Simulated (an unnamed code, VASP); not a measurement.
# SnSe2: VASP beside the unnamed code, part 2 of 2

One calculation is typed for both programs; each brings its own data sets. How far apart do they land? The structure shown is the start of the unnamed-code relaxation below; VASP solves that cell, so the two are compared at the walk's first step.

VASP 6.6.1 and the unnamed code.

So far. Step 6 (VASP: single point, PBE, start cell, pair 2): The run ends at a pressure of -0.02 GPa, with forces up to 0.039 eV/Å.

### 8. The unnamed code: relaxation, PBE

Level of this step: the unnamed code beside VASP: Kohn-Sham DFT, plane waves, PBE (unnamed code).

The two programs are compared at the cell with which this relaxation starts, whose forces are those of its first step.

The structure compared here is the start of the unnamed-code relaxation; VASP solves that cell, so the two are compared at the walk's first step.

Contents of input.yaml:

```yaml
crystal:
  lattice:
    - [3.7940480531, 0.0, 0.0]
    - [-1.8970240265, 3.2857419971, 0.0]
    - [0.0, 0.0, 30.46]
  atoms:
    - { symbol: Sn, position: [0.3333333333, 0.6666666667, 0.3282994091] }
    - { symbol: Se, position: [0.6666666667, 0.3333333333, 0.3849499087] }
    - { symbol: Se, position: [0.6666666667, 0.3333333333, 0.2716489094] }
  periodic: [true, true, false]
kpoints:
  mp_grid: { grid: [12, 12, 1] }
hamiltonian:
  xc: pbe
  pseudopotentials: { kind: paw, paw: { folder: soft_1 } }
scf:
  occupations: { method: gaussian, width: 0.1 }
output:
  forces: true
  stress: true
  eigenvalues: true
  write_density: true
  write_potential: true
  elf: true
  volumetric_format: npy
relax:
  adjacent_minimum: "off"
  f_tol: 0.001
  max_steps: 60
  cell: { stress_2d_tol: 0.002 }
```

Launch:

```sh
dft run input.yaml --threads 4 --pin off --max-ram 16384MiB --backend cpu --events-out ev --progress --plain --runs-dir out
```

Some long numbers in the logs are rounded to 6 decimals here.

Output:

```text
[...]
Crystal: 3 atoms, lattice volume = 379.722 Å³
Basis set: ecut = 420 eV, 7445 PW (Γ), exchange–correlation on 54×54×432 points (8 copies of the dense FFT grid, shifted against one another)
Bands: 28, of which v1, the nominal top of the filled ones, is band 23 counted from 1 (22 counted from 0)
Symmetry: 12 space group operations
[...]
° read free of the cell's end (the report's vacuum.weakly_bound_levels)
--- Relaxed structure (3 steps of the walk, 2 accepted, 1 SCFs on fresh bases) ---
[...]
cell:  # Å, volume = 379.7518 Å³
    - [3.794195, -2.8868641845387078e-11, 0]
    - [-1.897097, 3.285869, 0]
    - [0, 0, 30.46]
  atoms:
    - { symbol: Sn, position: [0.333333, 0.666667, 0.328299] }
    - { symbol: Se, position: [0.666667, 0.333333, 0.384945] }
    - { symbol: Se, position: [0.666667, 0.333333, 0.271654] }
[key lines of the parts left out:]
SCF converged after 10 iterations
Free energy (F): -16962.695869 eV
Fermi energy:    -5.630714 eV
P = ½ c Tr σ = 0.0019 N/m
```

The job ended after 27 s (4 threads of Arm Neoverse V1, shared host; peak memory 0.75 GiB).

### 9. VASP: single point, PBE, start cell, pair 3

The same cell, functional, mesh and smearing now go to VASP, with its own data sets.

Contents of INCAR:

```
SYSTEM = SnSe2
PREC = Accurate
ENCUT = 400
EDIFF = 1E-06
NELM = 120
ISMEAR = 0
SIGMA = 0.1
LREAL = .FALSE.
ALGO = Normal
GGA = PE
NBANDS = 19
LORBIT = 11
LWAVE = .FALSE.
LCHARG = .FALSE.
ISIF = 2
LDIPOL = .TRUE.
IDIPOL = 3
DIPOL = 0.5 0.5 0.328
LVHAR = .TRUE.
LASPH = .TRUE.
GGA_COMPAT = .FALSE.
NELMDL = -8
KPAR = 2
```

Contents of POSCAR:

```
SnSe2
1.0
    3.7940480000      0.0000000000      0.0000000000
   -1.8970240000      3.2857420000      0.0000000000
    0.0000000000      0.0000000000     30.4600000000
Sn Se
1 2
Direct
    0.3333333841      0.6666667681      0.3282994091
    0.6666666159      0.3333332319      0.3849499015
    0.6666666159      0.3333332319      0.2716489166
```

Contents of KPOINTS:

```
Automatic mesh
0
Gamma
12 12 1
0 0 0
```

The projector-augmented-wave data sets are Sn_d and Se (PBE family, release 64).

Launch:

```sh
mpirun -np 2 vasp_std
```

Output:

```text
[... set-up lines as in an earlier step ...]
 entering main loop
       N       E                     dE             d eps       ncg     rms          rms(c)
DAV:   1     0.163369380786E+03    0.16337E+03   -0.93862E+03   874   0.837E+02
DAV:   2     0.783227706909E+01   -0.15554E+03   -0.15188E+03   977   0.208E+02
DAV:   3    -0.108575982314E+02   -0.18690E+02   -0.18460E+02   868   0.818E+01
DAV:   4    -0.114354984086E+02   -0.57790E+00   -0.57679E+00   946   0.176E+01
[...]
DAV:  19    -0.110769689400E+02   -0.29185E-05   -0.10551E-07   785   0.209E-03    0.110E-03
DAV:  20    -0.110769738681E+02   -0.49281E-05   -0.19639E-07   679   0.169E-03    0.594E-04
DAV:  21    -0.110769746614E+02   -0.79323E-06   -0.89662E-09   668   0.692E-04
   1 F= -.11076975E+02 E0= -.11075240E+02  d E =-.346840E-02
```

Parts of OUTCAR (step 9):

```text
  Total        0.0067812      0.0067812      0.0187310      0.0000000      0.0000000     -0.0000000
  in kB        0.0286122      0.0286122      0.0790326      0.0000000      0.0000000     -0.0000000
  external PRESSURE =       0.0454190 kB  Pullay stress =       0.0000000 kB

 POSITION                                       TOTAL-FORCE (eV/Angst)
 -----------------------------------------------------------------------------------
      0.00000      2.19049     10.00000         0.000000      0.000000      0.000000
      1.89702      1.09525     11.72557        -0.000000     -0.000000      0.013874
      1.89702      1.09525      8.27443        -0.000000     -0.000000     -0.013874
 -----------------------------------------------------------------------------------
    total drift:                                0.000000      0.000105      0.000024

  FREE ENERGIE OF THE ION-ELECTRON SYSTEM (eV)
  ---------------------------------------------------
  free  energy   TOTEN  =       -11.0769746614 eV

  energy  without entropy=      -11.0735062629  energy(sigma->0) =      -11.07524046

[... 1 part as in an earlier step ...]

[... 2 further parts left out ...]
[key lines of the parts left out:]
E-fermi :  -3.5451
```

The run ends at a pressure of 0.00 GPa, with forces up to 0.014 eV/Å.

### 10. Comparison

What differs besides the data sets and the points named for the pairs above, as far as they apply: the data sets hold 46 valence electrons in the unnamed code (on its PAW soft_1 files) and 26 in VASP. Total energies have different zeros and are not compared.

At this near-relaxed geometry the largest component of a force difference is 15 meV/Å. With vacuum in the cell, a pressure given here is an average over mostly empty space and none of the material.

### 11. What came out

```json
{
 "r.m.s. force difference (single point, PBE, start cell, pair 1)": "2.3 % of the r.m.s. force",
 "r.m.s. force difference (single point, PBE, start cell, pair 2)": "7.0 meV/Å",
 "r.m.s. force difference (single point, PBE, start cell, pair 3)": "7.1 meV/Å"
}
```

The r.m.s. force difference is 2.3 % of the r.m.s. force (single point, PBE, start cell, pair 1), within the 3 % picked in this series as the mark of a large difference. The data sets hold unlike numbers of valence electrons (46 in the unnamed code and 26 in VASP), so part of the differences comes from the potentials. 4 further runs of this series are not shown here. Such differences can come from data sets, numerical settings and the points named under the comparisons, not from the functional's error against experiment.

[Lines on the potential files, build, host, timing and source positions are cut from VASP's logs without a mark.]

[Logs are printed without paths, hosts, clocks, repeated set-up lines and the standing remarks that a program may print on its own settings, such as how far it seeks lower states.]

[Hosts, paths, dates, database ids (printed as entryN), source tags and the programs' standing remarks are cut or masked in the printed files.]
